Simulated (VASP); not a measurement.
# BAs (F-43m) in VASP: dielectric tensor with r2SCAN

Aim: the dielectric tensor of BAs with r2SCAN.

Everything below comes from runs of VASP 6.6.1. Logs are shortened: lines on timing, memory, paths and dates and some standing lists are left out, and cuts for length are marked.

## Step 1: The cell of the first run

It takes space group F-43m (No. 216, cubic). The conventional cell has a = 4.592 Å, b = 4.592 Å, c = 4.592 Å, α = 90.00°, β = 90.00°, γ = 90.00°. B (site symmetry -43m) has 4 As at 1.99 Å within 2.6 Å. Within 2.6 Å of As (site symmetry -43m) lie 4 B at 1.99 Å.

## Step 2: Dielectric tensor, r2SCAN (strain -4.0%)

INCAR

```
PREC = Accurate ; ENCUT = 520
EDIFF = 1E-8 ; ISMEAR = 0
SIGMA = 0.01 ; LREAL = F
LASPH = T ; NELM = 80
ALGO = Normal ; ISIF = 2
LWAVE = F ; LCHARG = F
METAGGA = R2SCAN ; LMIXTAU = T
LCALCEPS = T
```

KPOINTS

```
Automatic mesh
0
Gamma
  8 8 8
```

POSCAR

```
BAs
1.0
    0.0000000000      2.2961928999      2.2961928999
    2.2961928999      0.0000000000      2.2961928999
    2.2961928999      2.2961928999      0.0000000000
B As
1 1
Direct
    0.0000000000      0.0000000000      0.0000000000
    0.2500000000      0.2500000000      0.2500000000
```

Potentials or basis: VASP PAW PBE potentials, release 64 (B, As).

Launch:

```
$ cat potpaw_PBE.64/B/POTCAR potpaw_PBE.64/As/POTCAR > POTCAR
$ mpirun -np 1 vasp_std > vasp.out
```

OUTCAR:

```text
PREC = Accurate
   ENCUT = 520
   EDIFF = 1E-8
   ISMEAR = 0
   LREAL = F
   LASPH = T
   NELM = 80
   ISIF = 2
   METAGGA = R2SCAN

 ion  position               nearest neighbor table
   1  0.000  0.000  0.000-   2 1.99   2 1.99   2 1.99   2 1.99
   2  0.250  0.250  0.250-   1 1.99   1 1.99   1 1.99   1 1.99

  LATTYP: Found a face centered cubic cell.
 ALAT       =     4.5923857998

  Lattice vectors:

 A1 = (   0.0000000000,   2.2961928999,   2.2961928999)
 A2 = (   2.2961928999,   0.0000000000,   2.2961928999)
 A3 = (   2.2961928999,   2.2961928999,   0.0000000000)

Analysis of symmetry for initial positions (statically):
=====================================================================
 Subroutine PRICEL returns:
 Original cell was already a primitive cell.

 Routine SETGRP: Setting up the symmetry group for a
 face centered cubic supercell.

 Subroutine GETGRP returns: Found 24 space group operations
 (whereof 24 operations were pure point group operations)
 out of a pool of 48 trial point group operations.

The static configuration has the point symmetry T_d .

Analysis of symmetry for dynamics (positions and initial velocities):
=====================================================================
 Subroutine PRICEL returns:
 Original cell was already a primitive cell.

 Routine SETGRP: Setting up the symmetry group for a
 face centered cubic supercell.

 Subroutine GETGRP returns: Found 24 space group operations
 (whereof 24 operations were pure point group operations)
 out of a pool of 48 trial point group operations.

The dynamic configuration has the point symmetry T_d .

 Subroutine INISYM returns: Found 24 space group operations
 (whereof 24 operations are pure point group operations),
 and found     1 'primitive' translations

----------------------------------------------------------------------------------------

                                     Primitive cell

  volume of cell :      24.2134

  direct lattice vectors                    reciprocal lattice vectors
     0.000000000  2.296192900  2.296192900    -0.217751740  0.217751740  0.217751740
     2.296192900  0.000000000  2.296192900     0.217751740 -0.217751740  0.217751740
     2.296192900  2.296192900  0.000000000     0.217751740  0.217751740 -0.217751740

  length of vectors
     3.247307141  3.247307141  3.247307141     0.377157078  0.377157078  0.377157078

  position of ions in fractional coordinates (direct lattice)
     0.000000000  0.000000000  0.000000000
     0.250000000  0.250000000  0.250000000

  ion indices of the primitive-cell ions
   primitive index   ion index
                 1           1
                 2           2

----------------------------------------------------------------------------------------

 KPOINTS: Automatic mesh

Automatic generation of k-mesh.
 Grid dimensions read from file:
 generate k-points for:    8    8    8

 Generating k-lattice:

  Cartesian coordinates                     Fractional coordinates (reciprocal lattice)
    -0.027218968  0.027218968  0.027218968     0.125000000  0.000000000  0.000000000
     0.027218968 -0.027218968  0.027218968     0.000000000  0.125000000  0.000000000
     0.027218968  0.027218968 -0.027218968     0.000000000  0.000000000  0.125000000

  Length of vectors
     0.047144635  0.047144635  0.047144635

  Shift w.r.t. Gamma in fractional coordinates (k-lattice)
     0.000000000  0.000000000  0.000000000

 Subroutine IBZKPT returns following result:
 ===========================================

 Found     29 irreducible k-points:

 Following reciprocal coordinates:
            Coordinates               Weight
  0.000000  0.000000  0.000000      1.000000
  0.125000  0.000000  0.000000      8.000000
  0.250000  0.000000  0.000000      8.000000
  0.375000  0.000000  0.000000      8.000000
  0.500000  0.000000  0.000000      4.000000
  0.125000  0.125000  0.000000      6.000000
[... 16 lines left out ...]
  0.500000  0.250000  0.125000     48.000000
 -0.375000  0.250000  0.125000     24.000000
 [... further k-points ...]
   k-points           NKPTS =     29   k-points in BZ     NKDIM =     29   number of bands    NBANDS=      8
   number of dos      NEDOS =    301   number of ions     NIONS =      2
   total plane-waves  NPLWV =  13824
   dimension x,y,z NGX =    24 NGY =   24 NGZ =   24
   dimension x,y,z NGXF=    48 NGYF=   48 NGZF=   48
   ions per type =               1   1
   NGX,Y,Z   is equivalent  to a cutoff of  12.29, 12.29, 12.29 a.u.
   NGXF,Y,Z  is equivalent  to a cutoff of  24.57, 24.57, 24.57 a.u.
 SYSTEM =  unknown system
   PREC   = accura    normal or accurate (medium, high low for compatibility)
   ISTART =      0    job   : 0-new  1-cont  2-samecut
   ICHARG =      2    charge: 1-file 2-atom 10-const
   ISPIN  =      1    spin polarized calculation?
   LNONCOLLINEAR =      F non collinear calculations
   LSORBIT =      F    spin-orbit coupling
   LASPH  =      T    aspherical Exc in radial PAW
   ENCUT  =  520.0 eV  38.22 Ry    6.18 a.u.   6.04  6.04  6.04*2*pi/ulx,y,z
   NELM   =     80;   NELMIN=  2; NELMDL= -5     # of ELM steps
   EDIFF  = 0.1E-07   stopping-criterion for ELM
   LREAL  =      F    real-space projection
   EDIFFG = 0.1E-06   stopping-criterion for IOM
   NSW    =      0    number of steps for IOM
   IBRION =     -1    ionic relax: 0-MD 1-quasi-New 2-CG
   NFREE  =      0    steps in history (QN), initial steepest desc. (CG)
   ISIF   =      2    stress and relaxation
   ISYM   =      2    0-nonsym 1-usesym 2-fastsym
   POTIM  = 0.5000    time-step for ionic-motion
   TEBEG  =    0.0;   TEEND  =   0.0 temperature during run
   PSTRESS=    0.0 pullay stress
   NELECT =       8.0000    total number of electrons
   NUPDOWN=      -1.0000    fix difference up-down
   EMIN   =  10.00;   EMAX   =-10.00  energy-range for DOS
   EFERMI =   0.00;   METHOD = LEGACY
   ISMEAR =     0;   SIGMA  =   0.01  broadening in eV -4-tet -1-fermi 0-gaus
   EFERMI_NEDOS =   21; number of points for ismear=-14 and -15
   IALGO  =     38    algorithm
   IMIX   =      4    mixing-type and parameters
     AMIX     =   0.40;   BMIX     =  1.00
     AMIX_MAG =   1.60;   BMIX_MAG =  1.00
  volume/ion in A,a.u.               =      12.11        81.70
  Fermi-wavevector in a.u.,A,eV,Ry     =   1.131757  2.138710 17.427342  1.280874
  Thomas-Fermi vector in A             =   2.268457
   LORBIT       =      0    0 simple, 1 ext, 2 COOP (PROOUT), +10 PAW based schemes
   METAGGA = R2SCAN    functional components
   LHFCALC =     F    Hartree Fock is set to
   AEXX    =    0.0000 exact exchange contribution
   IVDW    =     0    specifies the selected vdW correction
   LEPSILON=     F    determine dielectric tensor
   LRPA    =     F    only Hartree local field effects (RPA)
   LRPA       =     F
 non-spin polarized calculation
 Gauss-broadening in eV      SIGMA  =   0.01
  energy-cutoff  :      520.00
  volume of cell :       24.21
 maximum number of plane-waves:       666
   NGX = 13   NGY = 13   NGZ = 13

 number of electron       7.9999999 magnetization

 Free energy of the ion-electron system (eV)
  ---------------------------------------------------
  ext. energy  EPLUGINS =         0.00000000
  ---------------------------------------------------
  free energy    TOTEN  =       -22.04813416 eV

  energy without entropy =      -22.04813416  energy(sigma->0) =      -22.04813416

 E-fermi :   7.4715     XC(G=0): -11.6781

 val. band max:        7.4151200802   @ k =   0.0000   0.0000   0.0000
 cond. band min:   10000.0000000000   @ k =   0.0000   0.0000   0.0000
 fundamental gap:   9992.5848799198
 Fermi energy:         7.4714841979

 k-point     1 :       0.0000    0.0000    0.0000
  band No.  band energies     occupation
      1      -9.9277      2.00000
      2       7.4148      2.00000
      3       7.4149      2.00000
      4       7.4151      2.00000
      5   10000.0000      0.00000
      6   10000.0000      0.00000
      7   10000.0000      0.00000
      8   10000.0000      0.00000
[... 243 lines left out ...]
 k-point    24 :      -0.3750    0.2500    0.1250
  band No.  band energies     occupation
      1      -5.7425      2.00000
      2      -2.1599      2.00000
      3       2.1413      2.00000
      4       3.7404      2.00000
      5   10000.0000      0.00000
      6   10000.0000      0.00000
      7   10000.0000      0.00000
      8   10000.0000      0.00000

 [... further k-points ...]

------------------------ aborting loop because EDIFF is reached ----------------------------------------

            Ionic dipole moment: p[ion]=(     5.74048     5.74048     5.74048 ) |e| Angst

 Total electronic dipole moment: p[elc]=(     0.00361     0.00361     0.01412 ) |e| Angst

 MACROSCOPIC STATIC DIELECTRIC TENSOR (including local field effects)
 ------------------------------------------------------
           8.864093     0.000000     0.000000
          -0.000000     8.864093     0.000000
          -0.000000    -0.000000     8.864093
 ------------------------------------------------------

 PIEZOELECTRIC TENSOR (including local field effects) (e Angst)
          XX          YY          ZZ          XY          YZ          ZX
  --------------------------------------------------------------------------------
  x    -0.00000     0.00000     0.00000    -0.00000     0.28445     0.00000
  y     0.00000     0.00000     0.00000     0.00000     0.00000     0.28445
  z     0.00000     0.00000     0.00000     0.28445    -0.00000    -0.00000

 PIEZOELECTRIC TENSOR (including local field effects) (C/m^2)
          XX          YY          ZZ          XY          YZ          ZX
  --------------------------------------------------------------------------------
  x    -0.00000     0.00000     0.00000    -0.00000     0.18822     0.00000
  y     0.00000     0.00000     0.00000     0.00000     0.00000     0.18822
  z     0.00000     0.00000     0.00000     0.18822    -0.00000    -0.00000

 BORN EFFECTIVE CHARGES (including local field effects) (in |e|, cummulative output)
 ---------------------------------------------------------------------------------
 ion    1
    1    -0.78056     0.00000     0.00000
    2     0.00000    -0.78056     0.00000
    3     0.00000     0.00000    -0.78056
 ion    2
    1     0.78056     0.00000     0.00000
    2     0.00000     0.78056     0.00000
    3     0.00000     0.00000     0.78056

  FORCE on cell =-STRESS in cart. coord.  units (eV):
  Direction    XX          YY          ZZ          XY          YZ          ZX
  --------------------------------------------------------------------------------------
  -------------------------------------------------------------------------------------
  Total        3.4382295      3.4382295      3.4382295     -0.0000000      0.0000000     -0.0000000
  in kB      227.5046847    227.5046847    227.5046847     -0.0000000      0.0000000     -0.0000000
  external PRESSURE =     227.5046847 kB  Pullay stress =       0.0000000 kB

 VOLUME and BASIS-vectors are now :
 -----------------------------------------------------------------------------
  energy-cutoff  :      520.00
  volume of cell :       24.21
      direct lattice vectors                 reciprocal lattice vectors
     0.000000000  2.296192900  2.296192900    -0.217751740  0.217751740  0.217751740
     2.296192900  0.000000000  2.296192900     0.217751740 -0.217751740  0.217751740
     2.296192900  2.296192900  0.000000000     0.217751740  0.217751740 -0.217751740

 POSITION                                       TOTAL-FORCE (eV/Angst)
 -----------------------------------------------------------------------------------
      0.00000      0.00000      0.00000         0.000000      0.000000      0.000000
      1.14810      1.14810      1.14810        -0.000000     -0.000000     -0.000000
 -----------------------------------------------------------------------------------
    total drift:                                0.000000      0.000000      0.000000

  FREE ENERGIE OF THE ION-ELECTRON SYSTEM (eV)
  ---------------------------------------------------
  free  energy   TOTEN  =       -22.0481341593 eV

  energy  without entropy=      -22.0481341593  energy(sigma->0) =      -22.04813416
```

It took 7.1 min on 1 thread of Intel Xeon 6975P-C (Granite Rapids), shared host; peak memory 0.28 GiB.

What came out:

```yaml
Band_gap_on_the_k_mesh: 1.25 eV, indirect (least direct gap 3.59 eV)
Electronic_dielectric_tensor_diagonal: 8.86
Born_charges_mean_of_the_diagonal: B -0.78; As +0.78 e
```

Electronic dielectric tensor:
```
8.86 0.00 0.00
0.00 8.86 0.00
0.00 0.00 8.86
```

Born effective charge tensors (e):
atom 1, B
```
-0.78  0.00  0.00
 0.00 -0.78  0.00
 0.00  0.00 -0.78
```
atom 2, As
```
0.78 0.00 0.00
0.00 0.78 0.00
0.00 0.00 0.78
```

Dipole moments of the cell (e·Å, modulo the quantum; the electronic one includes what the last applied field induces): ionic 5.740, 5.740, 5.740; electronic 0.004, 0.004, 0.014

Caveat: the cell differs from its parent crystal (strain -4.0%); the PAW data sets were made with another functional, which shifts forces and pressure a little. A k mesh can miss the band edges.

Where the log of VASP gives a gap of about 10000 eV, its empty bands hold a placeholder energy. The results here don't use that gap.

A closer look at the VASP input:

There is a warning in the output of the VASP run above:

```
One or more components of EFIELD_PEAD are too large for comfort. In
all probability, you are too near to the onset of Zener tunneling.
Possible SOLUTIONS:
) Choose a smaller electric field.
) Use a less dense grid of k-points.
```

The finite field is too strong for this gap and k mesh. Near the onset of Zener tunnelling the polarised state is no longer stable, and the response needn't be linear. A weaker field also needs a tight EDIFF, as the signal shrinks with it.

So the calculation was run again with this line in the INCAR, and nothing else changed:

```
EFIELD_PEAD = 0.002 0.002 0.002
```

The warning no longer appears.

|  | first run | second run |
| --- | --- | --- |
| electronic dielectric constant, mean of the diagonal | 8.86 | 8.81 |
| largest Born charge in size, mean of the diagonal (e) | 0.78 | 0.79 |

Here the values hardly move, which could only be known by checking.

Both runs used VASP 6.6.1, the later one in a build with local bug fixes. The second took 12 min on one core of an Intel Xeon Platinum 8375C, on a shared host.
